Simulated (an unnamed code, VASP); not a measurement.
# Cross-check of TiFe between VASP and the unnamed code, part 2 of 2

One calculation is typed for both programs; each brings its own data sets. How far apart do they land? The cell is taken from a series of runs on this material, whose earlier steps may have relaxed, scaled, displaced or heated it; both programs get it as it stands.

VASP 6.6.1 and the unnamed code.

So far: Starting point; VASP: elastic constants, LDA.

### 3. The unnamed code: elastic constants, LDA

Level of this step: the unnamed code beside VASP: Kohn-Sham DFT, plane waves, LDA (unnamed code).

The unnamed code runs on its default PAW (the set named soft_2) files.

The same cell, functional (in two slightly different forms), mesh and smearing now go to the unnamed code, which takes its cutoff from its data sets.

The input, input.yaml:

```yaml
crystal:
  lattice:
    - [2.976, 0.0, 0.0]
    - [0.0, 2.976, 0.0]
    - [0.0, 0.0, 2.976]
  atoms:
    - { symbol: Ti, position: [0.5, 0.5, 0.5] }
    - { symbol: Fe, position: [0.0, 0.0, 0.0] }
kpoints:
  mp_grid: { grid: [26, 26, 26] }
hamiltonian:
  xc: lda
scf:
  occupations: { method: methfessel_paxton, width: 0.25 }
output:
  forces: true
  stress: true
  eigenvalues: true
elastic:
  mode: relaxed_ion
  stencil: two_point
  amplitude: 0.01
```

Run with:

```console
$ dft run input.yaml --threads 4 --pin off --max-ram 16384MiB --backend cpu --events-out ev --progress --plain --runs-dir out
```

Numbers of over 12 decimals in the logs are rounded to 6 here.

The program printed:

```text
Engine: dft, x86_64-unknown-linux-gnu
Pseudopotentials: kind: paw
Pseudopotential: Ti, paw, valence charge 12, recommended cutoff 420 eV (normal), Ti.paw
Pseudopotential: Fe, paw, valence charge 16, recommended cutoff 420 eV (normal), Fe.paw
Functional definition: SPW92
  exchange = slater_x
  correlation = pw_c
Crystal: 2 atoms, lattice volume = 26.357 Å³
Basis set: ecut = 420 eV, 485 PW (Γ)
Bands: 18, of which v1, the nominal top of the filled ones, is band 14 counted from 1 (13 counted from 0)
Symmetry: 48 space group operations
Space group: Pm-3m (ITA 221), of the structure as read, at distance tolerance 3.0e-5 Å
k-points: 560 of 17576
Non-local potential: Ti, projectors of the file, l = 0: 3, l = 1: 2, l = 2: 3, l = 3: 1
Non-local potential: Fe, projectors of the file, l = 0: 3, l = 1: 2, l = 2: 3, l = 3: 1
PAW form: soft (Blöchl's): semilocal exchange-correlation on the pseudo side does not see the compensation charge
PAW frozen core: Ti, regenerated for the run's functional, and the local potential with it (the file was generated under x = pbe(κ = 0.804, μ = 0.219515), c = pbe(β = 0.066725))
PAW frozen core: Fe, regenerated for the run's functional, and the local potential with it (the file was generated under x = pbe(κ = 0.804, μ = 0.219515), c = pbe(β = 0.066725))
PAW one-centre angular grid: Ti, 590 points (default); XC on 64 Gauss nodes
PAW one-centre angular grid: Fe, 590 points (default); XC on 64 Gauss nodes
Initial density: superposition of atomic densities (neutral atoms: chi_scale 0, normalization atom), corrected by the library's trained network
Initial wavefunctions: pseudopotential atomic-orbital guess
Functional: x = slater, c = lda
SCF iter   1: F=—  HF=-6871.204560 eV  |F-HF|=—  |Δ(HF+E_count)|=         —  Δρ=1.02e-2  dr2=8.92e-3  ethr=1.77e-3  ⟨swp⟩=3.0  Hψ=35632  notcnv=0
preconditioner: auto → none  [metal: Δε(μ)=0.009 eV  Ē_g=3.616 eV  σ=0.250 eV  W_gap=0.03  n_scr=6 (ndim 8)  ℏωp=25.1 eV  f_vac=0.000  D(μ)=0.59/eV (n_scr^D=0)  sad-step TF]
SCF iter   2: F=—  HF=-6871.203162 eV  |F-HF|=—  |Δ(HF+E_count)|=   1.40e-3  S|Δr|=    0.00e0  Δρ=4.39e-3  dr2=2.17e-3  ethr=3.18e-5  ⟨swp⟩=2.4  Hψ=18414  notcnv=0
SCF iter   3: F=—  HF=-6871.202959 eV  |F-HF|=—  |Δ(HF+E_count)|=   2.03e-4  S|Δr|=    0.00e0  Δρ=1.50e-3  dr2=3.19e-4  ethr=7.73e-6  ⟨swp⟩=1.2  Hψ=10710  notcnv=0
SCF iter   4: F=—  HF=-6871.202936 eV  |F-HF|=—  |Δ(HF+E_count)|=   2.33e-5  S|Δr|=    0.00e0  Δρ=4.53e-4  dr2=3.55e-5  ethr=1.14e-6  ⟨swp⟩=2.1  Hψ=12304  notcnv=0
SCF iter   5: F=—  HF=-6871.202931 eV  |F-HF|=—  |Δ(HF+E_count)|=   5.19e-6  S|Δr|=    0.00e0  Δρ=4.56e-5  dr2=3.04e-7  ethr=1.27e-7  ⟨swp⟩=2.0  Hψ=13068  notcnv=0
SCF iter   6: F=—  HF=-6871.202934 eV  |F-HF|=—  |Δ(HF+E_count)|=   2.64e-6  S|Δr|=    0.00e0  Δρ=6.52e-6  dr2=3.79e-9  ethr=1.08e-9  ⟨swp⟩=2.0  Hψ=17833  notcnv=0
SCF iter   7: F=—  HF=-6871.202934 eV  |F-HF|=—  |Δ(HF+E_count)|=  6.21e-10  S|Δr|=    0.00e0  Δρ=4.78e-7  dr2=1.78e-11  ethr=1.35e-11  ⟨swp⟩=2.7  Hψ=18988  notcnv=0
SCF iter   8: F=—  HF=-6871.202934 eV  |F-HF|=—  |Δ(HF+E_count)|=  2.73e-12  S|Δr|=    0.00e0  Δρ=7.15e-8  dr2=4.68e-13  ethr=6.37e-14 (applied; sched 1.00e-12)  ⟨swp⟩=2.4  Hψ=16228  notcnv=0
SCF iter   9: F=-6871.202934 eV  HF=-6871.202934 eV  |F-HF|=0.00e0  |Δ(HF+E_count)|=  1.82e-12  S|Δr|=    0.00e0  Δρ=5.00e-9  dr2=2.39e-15  ethr=1.00e-12  ⟨swp⟩=4.0  Hψ=35926  notcnv=0
SCF 1 converged in 9 iterations: F = -6871.202934 eV  dr2 = 2.39e-15
  greatest PAW one-centre occupation: 1.000 electrons in one spin orbital (limit 2), on the Fe atom at site 1 (counted from 0), in its partial waves of l = 1
Crystal: 2 atoms, lattice volume = 26.094 Å³
Symmetry: 16 space group operations
k-points: 1470 of 17576
Initial density: handed on by an earlier stage of this run
Initial wavefunctions: those handed on with the density
iter 1 solved again at ethr=1.52e-5 eV; its pass at ethr=3.10e-3 eV (dr2=4.24e-3 eV) is discarded
[...]
preconditioner: auto → none  [metal: Δε(μ)=0.003 eV  Ē_g=3.643 eV  σ=0.250 eV  W_gap=0.01  n_scr=6 (ndim 8)  ℏωp=25.2 eV  f_vac=0.000  D(μ)=0.59/eV (n_scr^D=0)]
[...]
SCF 2 converged in 8 iterations: F = -6871.228692 eV  dr2 = 5.69e-14
  greatest PAW one-centre occupation: 1.001 electrons in one spin orbital (limit 2), on the Fe atom at site 1 (counted from 0), in its partial waves of l = 1
Crystal: 2 atoms, lattice volume = 26.621 Å³
Basis set: ecut = 420 eV, 495 PW (Γ)
[...]
preconditioner: auto → none  [metal: Δε(μ)=0.002 eV  Ē_g=3.562 eV  σ=0.250 eV  W_gap=0.01  n_scr=6 (ndim 8)  ℏωp=24.9 eV  f_vac=0.000  D(μ)=0.62/eV (n_scr^D=0)]
[...]
SCF 3 converged in 7 iterations: F = -6871.171794 eV  dr2 = 3.88e-14
Symmetry: 8 space group operations
k-points: 2562 of 17576
[...]
preconditioner: auto → none  [metal: Δε(μ)=0.008 eV  Ē_g=3.603 eV  σ=0.250 eV  W_gap=0.03  n_scr=6 (ndim 8)  ℏωp=25.1 eV  f_vac=0.000  D(μ)=0.61/eV (n_scr^D=0)]
[...]
SCF iter   7: F=—  HF=-6871.202546 eV  |F-HF|=—  |Δ(HF+E_count)|=  3.91e-11  S|Δr|=    0.00e0  Δρ=1.25e-7  dr2=7.12e-13  ethr=1.34e-13 (applied; sched 1.00e-12)  ⟨swp⟩=2.4  Hψ=74285  notcnv=0
SCF iter   8: F=-6871.202546 eV  HF=-6871.202546 eV  |F-HF|=9.09e-13  |Δ(HF+E_count)|=  1.82e-12  S|Δr|=    0.00e0  Δρ=1.86e-8  dr2=2.27e-14  ethr=1.00e-12  ⟨swp⟩=4.0  Hψ=165853  notcnv=0
SCF 4 converged in 8 iterations: F = -6871.202546 eV  dr2 = 2.27e-14
iter 1 solved again at ethr=5.56e-9 eV; its pass at ethr=3.10e-3 eV (dr2=1.56e-6 eV) is discarded
SCF iter   1: F=—  HF=-6871.202524 eV  |F-HF|=—  |Δ(HF+E_count)|=         —  Δρ=4.23e-4  dr2=1.54e-6  ethr=5.56e-9  ⟨swp⟩=2.2  Hψ=235350  notcnv=0
SCF iter   2: F=—  HF=-6871.202541 eV  |F-HF|=—  |Δ(HF+E_count)|=   1.66e-5  S|Δr|=    0.00e0  Δρ=2.10e-4  dr2=2.81e-7  ethr=5.49e-9  ⟨swp⟩=1.0  Hψ=46116  notcnv=0
SCF iter   3: F=—  HF=-6871.202546 eV  |F-HF|=—  |Δ(HF+E_count)|=   5.48e-6  S|Δr|=    0.00e0  Δρ=3.02e-5  dr2=5.60e-8  ethr=1.00e-9  ⟨swp⟩=2.3  Hψ=58171  notcnv=0
SCF iter   4: F=—  HF=-6871.202546 eV  |F-HF|=—  |Δ(HF+E_count)|=   6.54e-8  S|Δr|=    0.00e0  Δρ=2.55e-6  dr2=8.88e-11  ethr=2.00e-10  ⟨swp⟩=2.0  Hψ=61566  notcnv=0
SCF iter   5: F=—  HF=-6871.202546 eV  |F-HF|=—  |Δ(HF+E_count)|=  6.60e-10  S|Δr|=    0.00e0  Δρ=5.32e-7  dr2=5.33e-12  ethr=3.17e-13 (applied; sched 1.00e-12)  ⟨swp⟩=2.0  Hψ=79494  notcnv=0
SCF iter   6: F=—  HF=-6871.202546 eV  |F-HF|=—  |Δ(HF+E_count)|=  2.73e-11  S|Δr|=    0.00e0  Δρ=3.90e-8  dr2=1.94e-13  ethr=1.90e-14 (applied; sched 1.00e-12)  ⟨swp⟩=1.6  Hψ=55240  notcnv=0
SCF iter   7: F=-6871.202546 eV  HF=-6871.202546 eV  |F-HF|=9.09e-13  |Δ(HF+E_count)|=  9.09e-13  S|Δr|=    0.00e0  Δρ=1.17e-8  dr2=2.15e-14  ethr=1.00e-12  ⟨swp⟩=3.6  Hψ=136242  notcnv=0
SCF 5 converged in 7 iterations: F = -6871.202546 eV  dr2 = 2.15e-14
SCF converged after 9 iterations
Stability not checked: this state was not tested for a lower state beside it, because cold or Methfessel-Paxton smearing, or corrected tetrahedra, fill the levels in a way that the test cannot read (fill_not_monotonic; see scf.lower_state_search)
Free energy (F): -6871.202934 eV
Harris-Foulkes:  -6871.202934 eV  (|F-HF|=0.00e0)
Internal energy: -6871.210026 eV  (E = F + TS)
E sigma→0 (E₀):  -6871.204707 eV
Entropy (-TS):   0.007093 eV (3.546 meV/atom)
Fermi energy:    16.651265 eV
--- Per-component energies (eV) ---
  E_band       = -357.185565
  E_kinetic    = 628.596123
  E_local      = -2970.140382  (includes V_loc(G=0)·N_el)
  E_nonlocal   = 229.370448
  E_hartree    = 1249.432140
  E_xc         = -215.543110
  E_vxc        = -275.510575  (∫ρ·V_xc dr)
  E_paw        = -2302.943413  (= ΣΔE_a)
  E_vpaw       = -468.366340  (= ΣTr[D̂ρ^β])
  E_aug_tail   = 0.000880  (compensation charges beyond the density's cutoff)
  E_ewald      = -3490.710198
  E_core_change = 0.727486  (= ΣΔE_core)
  E_smearing   = 0.007093  (= −TS)
  E_closure    = -0.000000  (closes the sum)
  Σ components = -6871.202934   (vs F -6871.202934, Δ=0.00e0)
--- Forces (eV/Å), atoms counted from 1 ---
  atom   1  Ti     0.00000000     0.00000000    -0.00000000
  atom   2  Fe    -0.00000000     0.00000000     0.00000000
  max |Σ_I F_I| component: 3.89e-29 eV/Å
--- Stress (GPa, compression-positive) ---
      -17.334061      -0.000000       0.000000
        0.000000     -17.334061       0.000000
        0.000000       0.000000     -17.334061
  P = ⅓ Tr σ = -17.3341 GPa (-173.341 kbar)
--- Band table (eV; the first three rows and the last of 560) ---
  k-point 0: bands = [... 10 lower, 13.0116, 15.7125, 15.7125, 15.7125, 17.8754, 17.8754, 19.7712, 19.7712]
  k-point 1: bands = [... 10 lower, 13.0270, 15.7103, 15.7103, 15.7192, 17.8576, 17.8824, 19.7258, 19.7258]
  k-point 2: bands = [... 10 lower, 13.0724, 15.7040, 15.7040, 15.7391, 17.8045, 17.9025, 19.5966, 19.5966]
  k-point 559: bands = [... 10 lower, 14.6191, 14.8145, 14.8145, 14.8145, 16.6984, 16.6984, 20.0406, 20.0406]
--- Elastic constants: 2 strain directions × 2 members + reference (group order 48) ---
  dense FFT box of the reference and of every strained cell: 24×24×24
  strains applied: 11, 23; error gains: componentwise 1.00 (the most a stress slope's error grows in a printed constant), spectral 1.73 (1 for all six strains in a standard setting)
  C = ∂σ_k/∂η_j (tension-positive GPa; Voigt order 11 22 33 23 13 12):
       327.142     63.242     63.242     -0.000     -0.000     -0.000
        63.242    327.142     63.242     -0.000     -0.000     -0.000
        63.242     63.242    327.142     -0.000     -0.000     -0.000
        -0.000     -0.000     -0.000     55.738      0.000      0.000
        -0.000     -0.000      0.000      0.000     55.738      0.000
        -0.000     -0.000      0.000      0.000      0.000     55.738
  reference stress σ⁰ (GPa):     17.334     17.334     17.334     -0.000     -0.000      0.000
  C* (energy form; C + prestress term) asymmetry max|C*_kj − C*_jk| = 2.842e-14 GPa — a small one proves nothing (zero by symmetry where the batch's group is 432, −43m or m−3m); a large one is finite-difference/SCF noise where every solve meets its electron count
  moduli (Voigt/Reuss/Hill, GPa): K = 151.21/151.21/151.21   G = 86.22/72.48/79.35   E = 202.62   ν = 0.277
  mechanically stable: yes (min eigenvalue of sym C = 55.74 GPa)
  strain η (Voigt 11):  stress-route row diagonal C_11 = 327.14 GPa, energy-path curvature d²(F+E_count+ΔE)/dδ²/Ω₀ = 327.20 GPa
         δ    σ_11 (GPa)             F (eV)   n_scf  n_hpsi   n_pw
    -1.000e-2      13.9399       -6871.2286922       8  463673    526   relax 0 steps, max|allowed force component| 9.47e-30 eV/Å
     1.000e-2      20.4828       -6871.1717940       7  424617    544   relax 0 steps, max|allowed force component| 3.16e-30 eV/Å
  strain η (Voigt 23):  stress-route row diagonal C_44 = 55.74 GPa, energy-path curvature d²(F+E_count+ΔE)/dδ²/Ω₀ = 47.16 GPa
         δ    σ_23 (GPa)             F (eV)   n_scf  n_hpsi   n_pw
    -1.000e-2      -0.5574       -6871.2025465       8  902363    536   relax 0 steps, max|allowed force component| 2.52e-29 eV/Å
     1.000e-2       0.5574       -6871.2025465       7  713853    536   relax 0 steps, max|allowed force component| 2.37e-29 eV/Å
```

The job ended after 63 s (4 threads of Intel Xeon Platinum 8259CL at 2.50GHz (Skylake/Cascade Lake), shared host; peak memory 1.4 GiB).

Reading the cycles: dr2 is the Hartree energy of the density residual (eV), the measure of convergence; HF is the Harris–Foulkes estimate of the energy, which meets the free energy F at convergence.

### 4. Differences

Known differences besides the potentials themselves: the two LDA forms differ slightly; the data sets hold 28 valence electrons in the unnamed code (on its default PAW (the set named soft_2) files) and 20 in VASP; the cutoff is 420 eV in the unnamed code and 600 eV in VASP; VASP's log shows a relativistic correction to its local exchange, the unnamed code's none; VASP takes each elastic constant from one size of strain, the unnamed code from those that its log lists. Total energies have different zeros and are not compared.

Both answers:

| quantity | unnamed code | VASP | difference |
| --- | --- | --- | --- |
| C11 (GPa) | 327.1 | 340.9 | -4.05 % |
| C22 (GPa) | 327.1 | 340.9 | -4.05 % |
| C33 (GPa) | 327.1 | 340.9 | -4.05 % |
| C12 (GPa) | 63.2 | 80.0 | -20.97 % |
| C13 (GPa) | 63.2 | 80.0 | -20.97 % |
| C23 (GPa) | 63.2 | 80.0 | -20.97 % |
| C44 (GPa) | 55.7 | 53.9 | +3.49 % |
| C55 (GPa) | 55.7 | 53.9 | +3.49 % |
| C66 (GPa) | 55.7 | 53.9 | +3.49 % |

### 5. Results

- difference in C12 (elastic constants, LDA): -21 %

In words: The difference in C12 is -21 % (elastic constants, LDA), beyond the 5 % picked in this series as the mark of a large difference. The data sets hold unlike numbers of valence electrons (28 in the unnamed code and 20 in VASP), so part of the differences may come from the potentials. Such differences can come from data sets, numerical settings and the points named under the comparisons, not from the functional's error against experiment.

### Going back: elastic constants of a cell under stress

The input and log of the run discussed here aren't shown above.

The cell of VASP's elastic run of TiFe at LDA isn't at equilibrium: it stands at a pressure of -17.5 GPa. IBRION = 6 differentiates the stress times the volume, which gives the slope of stress against strain only at zero stress. Otherwise the constants that change the volume, C11 to C33, come out too low in a compressed cell and too high in a stretched one, each by about the size of the stress along its axis, and VASP doesn't warn of it.

The slopes can be measured directly. The cell is stretched and compressed by 1 % along x, y and z, the atoms are relaxed in each of the six cells, and the stresses are differenced. Six more cells at 0.5 % test the step. Changes to INCAR:

```diff
-ISIF = 3
+ISIF = 2
-IBRION = 6
+IBRION = 2
-NFREE = 2
-POTIM = 0.015
-NSW = 1
+NSW = 40
-KPAR = 2
+KPAR = 8
+EDIFFG = -0.002
```

KPAR shares the k points among the ranks. The first run was on 2 MPI ranks of Intel Xeon Platinum 8488C (Sapphire Rapids), shared host. The new runs used another build of VASP 6.6.1, on 8 MPI ranks of AMD EPYC (Zen 3) in a virtual machine, shared host. In GPa, with Cij and Cji averaged:

| constant | first run | from ±1 % | from ±0.5 % | unnamed code |
| --- | --- | --- | --- | --- |
| C11 | 341.0 | 324.0 | 324.1 | 327.1 |
| C12 | 80.0 | 62.6 | 62.5 | 63.2 |
| mean of the nine (Voigt bulk modulus) | 167.0 | 149.7 | 149.7 | 151.2 |

Halving the strain moves no constant by more than 0.2 GPa. On average the direct constants lie 17.3 GPa below the first ones, close to the 17.5 GPa expected from the pressure. The unnamed code's mean less VASP's goes from -15.8 to +1.5 GPa. The shear constants weren't repeated. Relaxing the cell to zero stress before an elastic run avoids the question.

[Lines on the potential files, build, host, timing and source positions are cut from VASP's logs without a mark.]

[Logs are printed without paths, hosts, clocks, repeated set-up lines and the standing remarks that a program may print on its own settings, such as how far it seeks lower states.]

[Hosts, paths, dates, database ids (printed as entryN), source tags and the programs' standing remarks are cut or masked in the printed files.]

[VASP runs that did not converge can be left out without a line of their own.]
